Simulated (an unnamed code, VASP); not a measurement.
## SiO2: VASP beside the unnamed code

One calculation is typed for both programs; each brings its own data sets. How far apart do they land? The cell is taken from a series of runs on this material, whose earlier steps may have relaxed, scaled, displaced or heated it; both programs get it as it stands.

Method: plane waves, with VASP 6.6.1 beside it; LDA, in the unnamed code.

### 1. Set-up

The cell holds 3 atoms: 1 Si and 2 O. Its edges and angles: a = 2.686 Å, b = 2.609 Å, c = 28.700 Å, α = 90.0°, β = 90.0°, γ = 121.0°. Vacuum lies along c.

### 2. The unnamed code: zone-centre phonons, LDA

The unnamed code runs on its PAW soft_1 files.

Second derivatives magnify differences that forces hide, and they need a tight electronic threshold.

Input file input.yaml:

```yaml
crystal:
  lattice:
    - [2.685972344, 0.0, 0.0]
    - [-1.342986172, 2.2366541189, 0.0]
    - [0.0, 0.0, 28.7]
  atoms:
    - { symbol: Si, position: [0.3350560339, 0.6701120678, 0.3484320557] }
    - { symbol: O, position: [0.6658053164, 0.3316106327, 0.3857796941] }
    - { symbol: O, position: [0.6658053164, 0.3316106327, 0.3110844173] }
  periodic: [true, true, false]
kpoints:
  mp_grid: { grid: [12, 12, 1] }
hamiltonian:
  xc: lda
  pseudopotentials: { kind: paw, paw: { folder: soft_1 }, xc_functional: pbe }
scf:
  occupations: { method: fixed }
output:
  eigenvalues: true
phonons:
  method: dfpt
```

Run with:

```
$ dft run input.yaml --threads 4 --pin off --max-ram 16384MiB --backend cpu --events-out ev --progress --plain --runs-dir out
```

Numbers of over 12 decimals in the logs are rounded to 6 here.

Log:

```text
Warning: crystal.symmetry: narrowed to the stabiliser of the run's FFT grids — unitary ops 4 → 2. A phonons.method: dfpt run fills in the rows of the dynamical matrix that it does not solve by its symmetry operations, which is exact only for operations that map its FFT grids onto themselves: filled in by any other, the frequencies could depend on the order in which like atoms are typed, or, by more than the grids' own error, on where the crystal sits among the grids' points. Excluded: 2 operations. The run can therefore solve more perturbations, solve them on more k-points, or both, and cost more. [rest of the remark cut]
Engine: dft, aarch64-unknown-linux-gnu
Pseudopotentials: kind: paw
Pseudopotential: Si, paw, valence charge 4, recommended cutoff 420 eV (normal), soft_1/Si.paw
Pseudopotential: O, paw, valence charge 6, recommended cutoff 420 eV (normal), soft_1/O.paw
Functional definition: SPW92
  exchange = slater_x
  correlation = pw_c
Crystal: 3 atoms, lattice volume = 172.418 Å³
Basis set: ecut = 420 eV, 3449 PW (Γ), exchange–correlation on 36×36×384 points (8 copies of the dense FFT grid, shifted against one another)
Bands: 12, of which v1, the nominal top of the filled ones, is band 8 counted from 1 (7 counted from 0)
Symmetry: 4 space group operations
k-points: 43 of 144 (irreducible under 2 space group operations, time reversal used)
Non-local potential: Si, projectors of the file, l = 0: 2, l = 1: 2, l = 2: 1
Non-local potential: O, projectors of the file, l = 0: 2, l = 1: 2, l = 2: 1
PAW form: soft (Blöchl's): semilocal exchange-correlation on the pseudo side does not see the compensation charge
PAW frozen core: Si, regenerated for the run's functional, and the local potential with it (the file was generated under x = pbe(κ = 0.804, μ = 0.219515), c = pbe(β = 0.066725))
PAW frozen core: O, regenerated for the run's functional, and the local potential with it (the file was generated under x = pbe(κ = 0.804, μ = 0.219515), c = pbe(β = 0.066725))
PAW one-centre angular grid: Si, 110 points (default); XC on 64 Gauss nodes
PAW one-centre angular grid: O, 110 points (default); XC on 64 Gauss nodes
Initial density: superposition of atomic densities (neutral atoms: chi_scale 0, normalization atom)
Initial wavefunctions: pseudopotential atomic-orbital guess
Functional: x = slater, c = lda
SCF iter   1: F=—  HF=-1721.599415 eV  |F-HF|=—  |Δ(HF+E_count)|=         —  Δρ=6.38e-2  dr2=6.85e0  ethr=3.10e-3  ⟨swp⟩=7.8  Hψ=4222  notcnv=0  defer=81
preconditioner: auto → none  [insulator: Δε(μ)=4.837 eV  Ē_g=17.547 eV  n_scr=16 (ndim 8)  ℏωp=11.3 eV  f_vac=0.800  ε∞_Penn≈1.4]
SCF iter   2: F=—  HF=-1720.093069 eV  |F-HF|=—  |Δ(HF+E_count)|=    1.51e0  Δρ=3.93e-2  dr2=1.73e0  ethr=3.10e-3  ⟨swp⟩=6.7  Hψ=2501  notcnv=0  defer=85
SCF iter   3: F=—  HF=-1719.610243 eV  |F-HF|=—  |Δ(HF+E_count)|=   4.83e-1  Δρ=1.04e-2  dr2=7.84e-2  ethr=3.10e-3  ⟨swp⟩=4.2  Hψ=1666  notcnv=0  defer=82
SCF iter   4: F=—  HF=-1719.592714 eV  |F-HF|=—  |Δ(HF+E_count)|=   1.75e-2  Δρ=1.18e-3  dr2=3.43e-3  ethr=4.90e-4  ⟨swp⟩=3.6  Hψ=1121  notcnv=0  defer=86
SCF iter   5: F=—  HF=-1719.591590 eV  |F-HF|=—  |Δ(HF+E_count)|=   1.12e-3  Δρ=2.81e-4  dr2=6.85e-5  ethr=2.14e-5  ⟨swp⟩=3.8  Hψ=1302  notcnv=0  defer=86
SCF iter   6: F=—  HF=-1719.591589 eV  |F-HF|=—  |Δ(HF+E_count)|=   4.76e-7  Δρ=7.48e-5  dr2=4.72e-6  ethr=4.28e-7  ⟨swp⟩=3.6  Hψ=1263  notcnv=0  defer=86
SCF iter   7: F=—  HF=-1719.591588 eV  |F-HF|=—  |Δ(HF+E_count)|=   1.28e-6  Δρ=1.63e-5  dr2=2.14e-7  ethr=2.95e-8  ⟨swp⟩=2.9  Hψ=936  notcnv=0  defer=86
SCF iter   8: F=—  HF=-1719.591588 eV  |F-HF|=—  |Δ(HF+E_count)|=   5.11e-8  Δρ=1.05e-6  dr2=1.34e-9  ethr=1.34e-9  ⟨swp⟩=3.1  Hψ=1130  notcnv=0  defer=86
SCF iter   9: F=-1719.591588 eV  HF=-1719.591588 eV  |F-HF|=6.14e-12  |Δ(HF+E_count)|=  1.92e-10  Δρ=1.97e-7  dr2=1.98e-11  ethr=1.00e-12  ⟨swp⟩=25.4  Hψ=7531  notcnv=0
SCF 1 converged in 9 iterations: F = -1719.591588 eV  dr2 = 1.98e-11
  greatest PAW one-centre occupation: 0.866 electrons in one spin orbital (limit 2), on the O atom at site 2 (counted from 0), in its partial waves of l = 0
DFPT response loops at Γ: preconditioner auto → none (the input reference at scf.mixing.eps_inf says where Resta's filter doesn't serve); β = 0.50; Broyden in place of MSR1
SCF converged after 9 iterations
Free energy (F): -1719.591588 eV
Harris-Foulkes:  -1719.591588 eV  (|F-HF|=6.14e-12)
Internal energy: -1719.591588 eV  (E = F + TS)
E sigma→0 (E₀):  -1719.591588 eV
Fermi energy:    -8.931878 eV
--- Per-component energies (eV) ---
  E_band       = -264.611275
  E_kinetic    = 384.970345
  E_local      = -23732.364730  (includes V_loc(G=0)·N_el)
  E_nonlocal   = 128.977219
  E_hartree    = 11637.991897
  E_xc         = -198.573299
  E_vxc        = -231.658573  (∫ρ·V_xc dr)
  E_paw        = -788.041133  (= ΣΔE_a)
  E_vpaw       = -90.520997  (= ΣTr[D̂ρ^β])
  E_aug_tail   = 0.001596  (compensation charges beyond the density's cutoff)
  E_ewald      = 10847.168343
  E_core_change = 0.278174  (= ΣΔE_core)
  E_smearing   = -0.000000  (= −TS)
  E_closure    = 0.000000  (closes the sum)
  Σ components = -1719.591588   (vs F -1719.591588, Δ=0.00e0)
--- Band table (eV; the first three rows and the last of 43) ---
  k-point 0: bands = [... 4 lower, -11.1089, -10.1081, -9.8401, -9.6817, -5.9034, -0.7944 (-0.7945°), -0.2946, 0.1206]
  k-point 1: bands = [... 4 lower, -11.5045, -10.1910, -9.9668, -9.9359, -5.4084, -0.4852 (-0.4855°), -0.1120, 0.3778]
  k-point 2: bands = [... 4 lower, -11.8589, -11.2161, -10.1883, -9.8276, -4.6169, 0.1574 (0.1573°), 0.2427, 0.4623]
  k-point 42: bands = [... 4 lower, -14.0046, -13.3568, -12.2020, -9.0969, -3.5606, -1.1427, 2.8912, 3.8632]
  ° read free of the cell's end (the report's vacuum.weakly_bound_levels)
--- Phonons (Γ-DFPT): 9 representative perturbations + reference, on 43 of 144 k-points (Σ response iterations 35) ---
  ASR residual: 1.040e-4 → 0.000e0 eV/Å²; symmetrization residual: 3.117e-6 eV/Å²
  The last average, over the group as it would stand without the narrowing to the FFT grids, took up to 1.194e-6 eV/Å² of the zone centre's force constants
  ASR residual per site (eV/Å²): 1.04e-4 9.44e-5 9.48e-5
  Γ frequencies (cm⁻¹): -334.78 -271.59 0.00 0.00 0.00 377.11 452.72 860.24 877.04
  non-analytic LO–TO correction: not included (Born effective charges unavailable; polar crystals: no LO–TO splitting at Γ)
```

Elapsed: 19 s, on 4 threads of Arm Neoverse V1, shared host; peak memory 0.58 GiB.

(Part 1 of 2 ends here.)

[Lines on the potential files, build, host, timing and source positions are cut from VASP's logs without a mark.]

[Logs are printed without paths, hosts, clocks, repeated set-up lines and the standing remarks that a program may print on its own settings, such as how far it seeks lower states.]

[Hosts, paths, dates, database ids (printed as entryN), source tags and the programs' standing remarks are cut or masked in the printed files.]

[VASP runs that did not converge can be left out without a line of their own.]
